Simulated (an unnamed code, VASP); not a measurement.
# Cross-check of TiTe2 between VASP and the unnamed code, part 2 of 3

One calculation is typed for both programs; each brings its own data sets. How far apart do they land? The cell is taken from a series of runs on this material, whose earlier steps may have relaxed, scaled, displaced or heated it; both programs get it as it stands.

VASP 6.6.1 and the unnamed code.

So far: Starting point; the unnamed code: zone-centre phonons, PBE, pair 1.

### Step 3. VASP: zone-centre phonons, PBE, pair 1

Level of this step: PBE, no spin polarisation; plane waves and PAW (Ti_sv, Te) (VASP).

The same cell, functional, mesh and smearing now go to VASP, with its own data sets.

Lines of VASP's logs that name or quote its potential files are left out.

The input, INCAR:

```
SYSTEM = TiTe2
PREC = Accurate
ENCUT = 500
EDIFF = 1E-08
NELM = 120
ISMEAR = 0
SIGMA = 0.01
LREAL = .FALSE.
ALGO = Normal
GGA = PE
NBANDS = 18
LASPH = .TRUE.
LORBIT = 11
LWAVE = .FALSE.
LCHARG = .FALSE.
ISIF = 2
LDIPOL = .TRUE.
IDIPOL = 3
DIPOL = 0.5 0.5 0.323
LVHAR = .TRUE.
IBRION = 8
GGA_COMPAT = .FALSE.
EFERMI = MIDGAP
NELMDL = -8
KPAR = 2
```

The input, POSCAR:

```
TiTe2
1.0
    3.8228259579      0.0000000000      0.0000000000
   -1.9114129789      3.2457494057      0.0000000000
    0.0000000000      0.0000000000     31.0000000000
Ti Te
1 2
Direct
    0.3319733468      0.6639466936      0.3225806452
    0.6673466599      0.3346933198      0.3798608619
    0.6673466599      0.3346933198      0.2653004285
```

The input, KPOINTS:

```
Automatic mesh
0
Gamma
12 12 1
0 0 0
```

Potentials, in the order of the species: Ti_sv and Te (PBE family, release 64).

Launch:

```bash
mpirun -np 2 vasp_std
```

Numbers of over 12 decimals in the logs are rounded to 6 here.

Output:

```text
[banner, memory and clock lines left out]
running    2 mpi-ranks, on    1 nodes
 distrk:  each k-point on    1 cores,    2 groups
 distr:  one band on    1 cores,    1 groups

 POSCAR found type information on POSCAR TiTe
 POSCAR found :  2 types and       3 ions
 LDA part: xc-table for (Slater+PW92), standard interpolation
 POSCAR, INCAR and KPOINTS ok, starting setup
 FFT: planning ... GRIDC
 FFT: planning ... GRID_SOFT
 FFT: planning ... GRID
 WAVECAR not read
 entering main loop
       N       E                     dE             d eps       ncg     rms          rms(c)
DAV:   1     0.145797269022E+03    0.14580E+03   -0.98470E+03  1892   0.930E+02
DAV:   2     0.891489081272E+00   -0.14491E+03   -0.14214E+03  2112   0.218E+02
DAV:   3    -0.171593351049E+02   -0.18051E+02   -0.17962E+02  2884   0.707E+01
DAV:   4    -0.182303810452E+02   -0.10710E+01   -0.10661E+01  2166   0.165E+01
DAV:   5    -0.183262181753E+02   -0.95837E-01   -0.95754E-01  2412   0.400E+00
DAV:   6    -0.183273318535E+02   -0.11137E-02   -0.11136E-02  2122   0.529E-01
DAV:   7    -0.183273717738E+02   -0.39920E-04   -0.39919E-04  2376   0.874E-02
DAV:   8    -0.183273721007E+02   -0.32685E-06   -0.32676E-06  2150   0.902E-03    0.118E+01
DAV:   9    -0.190653902458E+02   -0.73802E+00   -0.46039E+01  1870   0.402E+01    0.181E+01
DAV:  10    -0.164839230046E+02    0.25815E+01   -0.53970E+01  2052   0.404E+01    0.682E+00
DAV:  11    -0.160163844697E+02    0.46754E+00   -0.14791E+00  1748   0.818E+00    0.335E+00
DAV:  12    -0.158914283047E+02    0.12496E+00   -0.14165E+00  2240   0.777E+00    0.184E+00
DAV:  13    -0.158881387564E+02    0.32895E-02   -0.40559E-01  1700   0.497E+00    0.113E+00
DAV:  14    -0.158733056806E+02    0.14833E-01   -0.94698E-02  1642   0.235E+00    0.283E-01
[...]
DAV:  26    -0.158732234588E+02   -0.21429E-05   -0.14652E-07  1782   0.226E-03    0.335E-04
DAV:  27    -0.158732247125E+02   -0.12537E-05   -0.11041E-08  1502   0.558E-04    0.249E-04
DAV:  28    -0.158732253913E+02   -0.67882E-06   -0.19603E-08  1408   0.704E-04    0.501E-04
DAV:  29    -0.158732259260E+02   -0.53466E-06   -0.53336E-09  1266   0.314E-04    0.165E-04
DAV:  30    -0.158732260328E+02   -0.10683E-06   -0.16721E-10  1298   0.184E-04    0.924E-05
DAV:  31    -0.158732261099E+02   -0.77079E-07   -0.44698E-10  1208   0.198E-04    0.230E-05
DAV:  32    -0.158732261214E+02   -0.11586E-07    0.78876E-10   920   0.630E-05    0.252E-05
DAV:  33    -0.158732261264E+02   -0.49290E-08    0.87189E-10   858   0.340E-05
   1 F= -.15873226E+02 E0= -.15873226E+02  d E =-.478304E-46
 Linear response reoptimize wavefunctions to high precision
DAV:   1    -0.158732261315E+02   -0.50763E-08    0.86063E-10  1146   0.282E-05
DAV:   2    -0.158732261314E+02    0.25466E-10    0.89196E-10   902   0.989E-06
 Linear response DOF=           6
 Linear response progress:
  Degree of freedom:   1/  6
       N       E                     dE             d eps       ncg     rms          rms(c)
RMM:   1    -0.740676848008E+00   -0.74068E+00    0.93933E+00  2704   0.132E+02
RMM:   2    -0.703715492095E+00    0.36961E-01   -0.35746E-01  4406   0.464E+00    0.203E-01
RMM:   3    -0.700984650285E+00    0.27308E-02   -0.22256E-02  4968   0.964E-01    0.107E-01
RMM:   4    -0.701393620974E+00   -0.40897E-03   -0.16380E-02  5639   0.472E-01    0.401E-02
RMM:   5    -0.702933381320E+00   -0.15398E-02   -0.83996E-04  5682   0.151E-01    0.156E-02
RMM:   6    -0.703371534424E+00   -0.43815E-03   -0.25123E-04  5800   0.654E-02    0.681E-03
RMM:   7    -0.703351601658E+00    0.19933E-04   -0.38953E-05  5839   0.293E-02    0.307E-03
RMM:   8    -0.703319373163E+00    0.32228E-04   -0.12288E-05  6107   0.144E-02    0.139E-03
RMM:   9    -0.703364249337E+00   -0.44876E-04   -0.37455E-06  6276   0.631E-03    0.233E-04
RMM:  10    -0.703359203294E+00    0.50460E-05   -0.10495E-06  6378   0.317E-03    0.178E-04
RMM:  11    -0.703366167200E+00   -0.69639E-05   -0.14638E-06  6163   0.192E-03    0.397E-05
[...]
first order change of Fermi-energy  -0.91049E+00
 force on displaced ion       1 direction 2 :  -0.000  -5.177   0.000
 Linear response progress:
  Degree of freedom:   3/  6
       N       E                     dE             d eps       ncg     rms          rms(c)
RMM:   1    -0.760560235176E+00   -0.76056E+00    0.18937E+01  1610   0.139E+02
RMM:   2    -0.748009842919E+00    0.12550E-01   -0.40677E-01  2591   0.422E+00    0.493E-01
RMM:   3    -0.727825924271E+00    0.20184E-01   -0.82665E-02  2697   0.122E+00    0.381E-01
RMM:   4    -0.718240768429E+00    0.95852E-02   -0.18887E-02  2749   0.533E-01    0.121E-01
RMM:   5    -0.718441828400E+00   -0.20106E-03   -0.13278E-03  2847   0.194E-01    0.597E-02
RMM:   6    -0.718678948293E+00   -0.23712E-03   -0.53153E-04  3193   0.963E-02    0.440E-02
RMM:   7    -0.719215723815E+00   -0.53678E-03   -0.12722E-04  3091   0.537E-02    0.118E-02
RMM:   8    -0.719230772147E+00   -0.15048E-04   -0.99304E-05  3361   0.236E-02    0.402E-03
RMM:   9    -0.719319402553E+00   -0.88630E-04   -0.32024E-05  3290   0.155E-02    0.401E-03
RMM:  10    -0.719373045125E+00   -0.53643E-04   -0.15973E-05  3270   0.111E-02    0.187E-03
RMM:  11    -0.719400897339E+00   -0.27852E-04   -0.10195E-05  3304   0.724E-03    0.118E-03
[...]
RMM:  35    -0.719456173011E+00   -0.19737E-08   -0.27352E-07  2364   0.216E-04    0.187E-05
RMM:  36    -0.719456174654E+00   -0.16427E-08   -0.26269E-07  1390   0.200E-04    0.236E-05
RMM:  37    -0.719456176183E+00   -0.15292E-08   -0.25072E-07  1327   0.187E-04    0.277E-05
RMM:  38    -0.719456177547E+00   -0.13641E-08   -0.24186E-07  1054   0.175E-04    0.309E-05
RMM:  39    -0.719456178393E+00   -0.84621E-09   -0.23249E-07  1028   0.164E-04    0.337E-05
RMM:  40    -0.719456179581E+00   -0.11878E-08   -0.22563E-07   982   0.155E-04    0.361E-05
RMM:  41    -0.719456180515E+00   -0.93383E-09   -0.21799E-07   965   0.147E-04    0.383E-05
RMM:  42    -0.719456181441E+00   -0.92595E-09   -0.21232E-07   926   0.139E-04    0.401E-05
 first order change of Fermi-energy  -0.45658E-01
 force on displaced ion       1 direction 3 :  -0.000  -0.013 -24.383
 Linear response progress:
  Degree of freedom:   4/  6
       N       E                     dE             d eps       ncg     rms          rms(c)
RMM:   1    -0.427060933883E-01   -0.42706E-01    0.17466E-02  6444   0.102E+00
RMM:   2    -0.417059321263E-01    0.10002E-02   -0.36884E-03  5456   0.323E-01    0.776E-02
RMM:   3    -0.419354484345E-01   -0.22952E-03   -0.76026E-04  6228   0.122E-01    0.438E-02
RMM:   4    -0.420239949777E-01   -0.88547E-04   -0.14277E-04  6664   0.494E-02    0.332E-02
RMM:   5    -0.422029034631E-01   -0.17891E-03   -0.47948E-05  5796   0.366E-02    0.393E-03
RMM:   6    -0.422013749529E-01    0.15285E-05   -0.12543E-05  6818   0.145E-02    0.353E-03
RMM:   7    -0.421970187365E-01    0.43562E-05   -0.34972E-06  6679   0.690E-03    0.139E-03
RMM:   8    -0.421969700661E-01    0.48670E-07    0.58827E-08  6555   0.369E-03    0.513E-04
RMM:   9    -0.421981026331E-01   -0.11326E-05   -0.31006E-07  7065   0.180E-03    0.283E-04
RMM:  10    -0.421983340193E-01   -0.23139E-06    0.12462E-07  7187   0.891E-04    0.157E-04
RMM:  11    -0.421983525017E-01   -0.18482E-07   -0.30220E-07  7150   0.465E-04    0.624E-05
RMM:  12    -0.421983481085E-01    0.43932E-08   -0.11950E-07  7169   0.258E-04    0.238E-05
RMM:  13    -0.421983699380E-01   -0.21829E-07   -0.10118E-07  7223   0.141E-04    0.119E-05
RMM:  14    -0.421983757605E-01   -0.58225E-08   -0.70363E-08  7180   0.799E-05    0.440E-06
 first order change of Fermi-energy  -0.67310E-04
 force on displaced ion       2 direction 1 :  -2.148   0.017  -0.003
 Linear response progress:
  Degree of freedom:   5/  6
       N       E                     dE             d eps       ncg     rms          rms(c)
RMM:   1    -0.422650371987E-01   -0.42265E-01    0.16016E-02  3725   0.102E+00
RMM:   2    -0.413094051999E-01    0.95563E-03   -0.37095E-03  3186   0.319E-01    0.762E-02
RMM:   3    -0.415336989444E-01   -0.22429E-03   -0.75719E-04  3566   0.120E-01    0.425E-02
RMM:   4    -0.416234906683E-01   -0.89792E-04   -0.13405E-04  3924   0.500E-02    0.329E-02
RMM:   5    -0.417920331642E-01   -0.16854E-03   -0.31531E-05  3285   0.341E-02    0.602E-03
RMM:   6    -0.418044367774E-01   -0.12404E-04   -0.11272E-05  3543   0.189E-02    0.645E-03
RMM:   7    -0.418037738156E-01    0.66296E-06   -0.20827E-06  3600   0.997E-03    0.363E-03
RMM:   8    -0.418004863571E-01    0.32875E-05   -0.96031E-07  3993   0.501E-03    0.120E-03
RMM:   9    -0.417991064242E-01    0.13799E-05   -0.23922E-06  3999   0.218E-03    0.342E-04
RMM:  10    -0.417993251291E-01   -0.21870E-06   -0.17761E-06  4163   0.106E-03    0.214E-04
RMM:  11    -0.417996446493E-01   -0.31952E-06    0.11490E-06  4128   0.541E-04    0.844E-05
RMM:  12    -0.417998402686E-01   -0.19562E-06    0.46930E-09  4178   0.302E-04    0.286E-05
RMM:  13    -0.417998531171E-01   -0.12848E-07    0.35038E-07  4159   0.163E-04    0.110E-05
RMM:  14    -0.417998639496E-01   -0.10833E-07   -0.14192E-07  4205   0.903E-05    0.682E-06
RMM:  15    -0.417998811161E-01   -0.17167E-07    0.24029E-08  4051   0.528E-05    0.245E-06
RMM:  16    -0.417998772471E-01    0.38690E-08   -0.54083E-08  4162   0.293E-05    0.224E-06
 first order change of Fermi-energy   0.45570E+00
 force on displaced ion       2 direction 2 :  -0.000  -1.946  -0.115
 Linear response progress:
  Degree of freedom:   6/  6
       N       E                     dE             d eps       ncg     rms          rms(c)
RMM:   1    -0.107224768242E+00   -0.10722E+00   -0.83151E-02  3339   0.212E+00
RMM:   2    -0.788140794680E-01    0.28411E-01   -0.16973E-02  3287   0.537E-01    0.260E-01
RMM:   3    -0.755955097903E-01    0.32186E-02   -0.15989E-02  3201   0.449E-01    0.205E-01
[... 12 lines left out ...]
RMM:  16    -0.736404879851E-01    0.49743E-06   -0.35292E-07  3915   0.278E-04    0.491E-05
RMM:  17    -0.736393489629E-01    0.11390E-05   -0.23462E-08  3765   0.193E-04    0.290E-05
RMM:  18    -0.736387250623E-01    0.62390E-06    0.82371E-08  3805   0.131E-04    0.116E-05
RMM:  19    -0.736386085901E-01    0.11647E-06   -0.88991E-08  3991   0.646E-05    0.947E-06
RMM:  20    -0.736384248939E-01    0.18370E-06   -0.22719E-08  3693   0.458E-05    0.729E-06
RMM:  21    -0.736383774968E-01    0.47397E-07   -0.32209E-08  3795   0.275E-05    0.266E-06
RMM:  22    -0.736383744184E-01    0.30784E-08   -0.15354E-10  3900   0.153E-05    0.248E-06
 first order change of Fermi-energy   0.69939E+00
 force on displaced ion       2 direction 3 :  -0.000  -0.090  -3.588
 Linear response finished
```

OUTCAR, selected parts (step 3):

```text
ion  position               nearest neighbor table
   1  0.332  0.664  0.323-   2 2.81   3 2.81   2 2.82   3 2.82   2 2.82   3 2.82
   2  0.667  0.335  0.380-   1 2.81   1 2.82   1 2.82   3 3.55
   3  0.667  0.335  0.265-   1 2.81   1 2.82   1 2.82   2 3.55

  LATTYP: Found a base centered orthorhombic cell.
 ALAT       =     3.8228259579
 B/A-ratio  =     1.6980890270
 C/A-ratio  =     8.1091842374

 Subroutine GETGRP returns: Found  4 space group operations
 (whereof  2 operations were pure point group operations)

The static configuration has the point symmetry C_1h.
 The point group associated with its full space group is C_2v.

 Found     43 irreducible k-points:

   k-points           NKPTS =     43   k-points in BZ     NKDIM =     43   number of bands    NBANDS=     18

   dimension x,y,z NGX =    28 NGY =   28 NGZ =  240
   dimension x,y,z NGXF=    56 NGYF=   56 NGZF=  480

   ENCUT  =  500.0 eV  36.75 Ry    6.06 a.u.   6.97  6.87 56.52*2*pi/ulx,y,z

   NELECT =      24.0000    total number of electrons

 k-points in reciprocal lattice and weights: Automatic mesh
   0.00000000  0.00000000  0.00000000       0.007
   0.08333333 -0.00000000  0.00000000       0.028
   0.16666667  0.00000000  0.00000000       0.028
   0.25000000  0.00000000  0.00000000       0.028
   0.33333333  0.00000000  0.00000000       0.028
   0.41666667  0.00000000  0.00000000       0.028
   0.50000000  0.00000000  0.00000000       0.014
   0.00000000  0.08333333  0.00000000       0.014
   0.08333333  0.08333333  0.00000000       0.028
[...]
0.16666667  0.41666667  0.00000000       0.014
   0.00000000  0.50000000  0.00000000       0.007

 dipolmoment           0.000000      0.000000     -0.000000 electrons x Angstroem

 average (electrostatic) potential at core
       1 -84.1327       2 -96.4983       3 -96.4983

  Total       -0.8244390     -0.2901295      0.0396660     -0.0000000      0.0000000      0.0000000
  in kB       -3.4340601     -1.2084851      0.1652218     -0.0000000      0.0000000      0.0000000
  external PRESSURE =      -1.4924411 kB  Pullay stress =       0.0000000 kB

  energy-cutoff  :      500.00
  volume of cell :      384.65
      direct lattice vectors                 reciprocal lattice vectors
     3.822825958  0.000000000  0.000000000     0.261586588  0.154047629  0.000000000
    -1.911412979  3.245749406  0.000000000     0.000000000  0.308095258  0.000000000
     0.000000000  0.000000000 31.000000000     0.000000000  0.000000000  0.032258065

 POSITION                                       TOTAL-FORCE (eV/Angst)
 -----------------------------------------------------------------------------------
      0.00000      2.15500     10.00000        -0.000000     -0.000999      0.000000
      1.91141      1.08633     11.77569         0.000000      0.000500      0.014853
      1.91141      1.08633      8.22431         0.000000      0.000500     -0.014853
 -----------------------------------------------------------------------------------
    total drift:                                0.000001      0.000169     -0.000019

 Eigenvectors and eigenvalues of the dynamical matrix
 ----------------------------------------------------

   1 f  =   11.296199 THz    70.976111 2PiTHz  376.800637 cm-1    46.717304 meV
             X         Y         Z           dx          dy          dz
      0.000000  2.155005 10.000000    -0.000000   -0.000000    0.988405
      1.911413  1.086331 11.775687    -0.000000   -0.002507   -0.107337
      1.911413  1.086331  8.224313     0.000000    0.002507   -0.107337

   2 f  =    5.856762 THz    36.799122 2PiTHz  195.360559 cm-1    24.221611 meV
             X         Y         Z           dx          dy          dz
      0.000000  2.155005 10.000000     0.918014    0.000000    0.000000
      1.911413  1.086331 11.775687    -0.280401   -0.000000   -0.000000
      1.911413  1.086331  8.224313    -0.280401   -0.000000    0.000000

   3 f  =    5.603495 THz    35.207797 2PiTHz  186.912473 cm-1    23.174183 meV
             X         Y         Z           dx          dy          dz
      0.000000  2.155005 10.000000     0.000000   -0.916975    0.000000
      1.911413  1.086331 11.775687    -0.000000    0.280792    0.027091
      1.911413  1.086331  8.224313    -0.000000    0.280792   -0.027091

   4 f  =    4.399275 THz    27.641457 2PiTHz  146.744004 cm-1    18.193930 meV
             X         Y         Z           dx          dy          dz
      0.000000  2.155005 10.000000    -0.000000    0.035247    0.000000
      1.911413  1.086331 11.775687     0.000000   -0.010620    0.706588
      1.911413  1.086331  8.224313     0.000000   -0.010620   -0.706588

   5 f  =    1.683943 THz    10.580526 2PiTHz   56.170293 cm-1     6.964226 meV
             X         Y         Z           dx          dy          dz
      0.000000  2.155005 10.000000    -0.000000   -0.000000    0.000000
      1.911413  1.086331 11.775687     0.707107    0.000000    0.000000
      1.911413  1.086331  8.224313    -0.707107   -0.000000    0.000000

   6 f  =    1.580374 THz     9.929781 2PiTHz   52.715593 cm-1     6.535898 meV
             X         Y         Z           dx          dy          dz
      0.000000  2.155005 10.000000     0.000000   -0.000000   -0.005395
      1.911413  1.086331 11.775687     0.000000   -0.707048   -0.008323
      1.911413  1.086331  8.224313    -0.000000    0.707048   -0.008323

   7 f/i=    0.001097 THz     0.006891 2PiTHz    0.036582 cm-1     0.004536 meV
             X         Y         Z           dx          dy          dz
      0.000000  2.155005 10.000000     0.000000    0.397384    0.000000
      1.911413  1.086331 11.775687     0.000000    0.648878   -0.000159
      1.911413  1.086331  8.224313     0.000000    0.648878    0.000159

   8 f/i=    0.005853 THz     0.036778 2PiTHz    0.195251 cm-1     0.024208 meV
             X         Y         Z           dx          dy          dz
      0.000000  2.155005 10.000000     0.396547   -0.000000    0.000000
      1.911413  1.086331 11.775687     0.649134   -0.000000   -0.000000
      1.911413  1.086331  8.224313     0.649134   -0.000000    0.000000

   9 f/i=    2.961424 THz    18.607173 2PiTHz   98.782458 cm-1    12.247458 meV
             X         Y         Z           dx          dy          dz
      0.000000  2.155005 10.000000     0.000000   -0.000000    0.151743
      1.911413  1.086331 11.775687    -0.000000   -0.008806    0.698863
      1.911413  1.086331  8.224313     0.000000    0.008806    0.698863

 ELASTIC MODULI CONTR FROM IONIC RELAXATION (kBar)
 Direction    XX          YY          ZZ          XY          YZ          ZX
 --------------------------------------------------------------------------------
 XX         -30.5924    -11.1309    -74.6488     -0.0000      0.0000     -0.0000
 YY         -11.1309    -34.8770    -76.0997     -0.0000     -0.0000     -0.0000
 ZZ         -74.6488    -76.0997   -259.8439     -0.0000     -0.0000     -0.0000
 XY          -0.0000     -0.0000     -0.0000     -9.8192      0.0000      0.0000
 YZ           0.0000     -0.0000     -0.0000      0.0000    -34.8061     -0.0000
 ZX          -0.0000     -0.0000     -0.0000      0.0000     -0.0000    -29.6332
 --------------------------------------------------------------------------------

 vacuum level on the upper side and lower side of the slab         2.467         2.467
```

This run has no spin polarisation, so a moment on Ti, if there is one, isn't seen. The gap is read on the k-mesh alone, so it is an upper bound where the band edges lie off the mesh. Energies printed during the response cycles are not total energies of the cell.

### Step 4. Comparison

Known differences besides the potentials themselves: the unnamed code cuts the interaction across the vacuum, VASP repeats the sheet with a dipole correction (LDIPOL); the data sets hold 44 valence electrons in the unnamed code (on its PAW soft_1 files) and 24 in VASP; the cutoff is 420 eV in the unnamed code and 500 eV in VASP. Total energies have different zeros and are not compared.

The two programs side by side:

```
                              quantity  unnamed  VASP  difference
frequency 9 of the sorted lists (cm⁻¹)   248.9  376.8      -127.9
```

That frequency is where the two lists differ most. Here are all the zone-centre modes by rising frequency (cm⁻¹; imaginary ones negative). Three are rigid translations and should lie at zero:

```
program                                                     modes
 unnamed    0.0, 0.0, 0.0, 52.9, 56.3, 146.5, 186.5, 194.7, 248.9
   VASP  -98.8, -0.2, 0.0, 52.7, 56.2, 146.7, 186.9, 195.4, 376.8
```

Not compared: the zone-centre modes one by one (VASP has an acoustic mode far from zero). Where the cell holds vacuum, a pressure given here is an average over it and none of the material.

### Rerun: the dipole correction in a response run

The input of VASP's phonon run in step 3 combines linear response (IBRION = 8) with the dipole correction (LDIPOL). VASP doesn't warn of that, but in this version the combination can spoil the modes that move atoms along the normal. The modes show it: a free slab can be moved in any direction at no cost, so three of them must be zero, yet only two lie within 10 cm⁻¹ of zero.

The rerun leaves the dipole correction out. Changes to INCAR:

```diff
-LDIPOL = .TRUE.
-IDIPOL = 3
-DIPOL = 0.5 0.5 0.323
-LVHAR = .TRUE.
-KPAR = 2
+KPAR = 8
```

KPAR shares the k points among the ranks. Before and after:

| run | LDIPOL |
| --- | --- |
| first run | on |
| rerun | off |
| finite displacements | on |

The modes in cm⁻¹, with imaginary ones negative and each column sorted, so that a row need not be the same vibration throughout:

| no. | first run | rerun | finite displacements | unnamed code, unchanged |
| --- | --- | --- | --- | --- |
| 1 | -98.8 | -0.2 | -0.1 | 0.0 |
| 2 | -0.2 | 0.0 | -0.1 | 0.0 |
| 3 | 0.0 | 0.0 | -0.1 | 0.0 |
| 4 | 52.7 | 52.7 | 52.7 | 52.9 |
| 5 | 56.2 | 56.2 | 56.1 | 56.3 |
| 6 | 146.7 | 146.8 | 146.8 | 146.5 |
| 7 | 186.9 | 186.9 | 187.0 | 186.5 |
| 8 | 195.4 | 195.3 | 195.2 | 194.7 |
| 9 | 376.8 | 249.6 | 248.7 | 248.9 |

Finite displacements (IBRION = 6) are an independent check, and do work with the dipole correction. Row by row, the rerun and that check differ by at most 1.0 cm⁻¹. Differences are taken before rounding. The first run was on 2 MPI ranks of Intel Xeon 6975P-C (Granite Rapids), shared host. The new runs used another build of VASP 6.6.1, on 8 MPI ranks of AMD EPYC (Zen 4) in a virtual machine, shared host.

Row by row, the first run and the rerun differ most at no. 1 (-98.8 against -0.2 cm⁻¹) and no. 9 (376.8 against 249.6 cm⁻¹). Row by row, the rerun and the unnamed code differ by at most 0.7 cm⁻¹. The new values replace the first ones. The other numbers above are still those of the first settings.

[end of part 2 of 3]

[Lines on the potential files, build, host, timing and source positions are cut from VASP's logs without a mark.]

[Logs are printed without paths, hosts, clocks, repeated set-up lines and the standing remarks that a program may print on its own settings, such as how far it seeks lower states.]

[Hosts, paths, dates, database ids (printed as entryN), source tags and the programs' standing remarks are cut or masked in the printed files.]

[VASP runs that did not converge can be left out without a line of their own.]
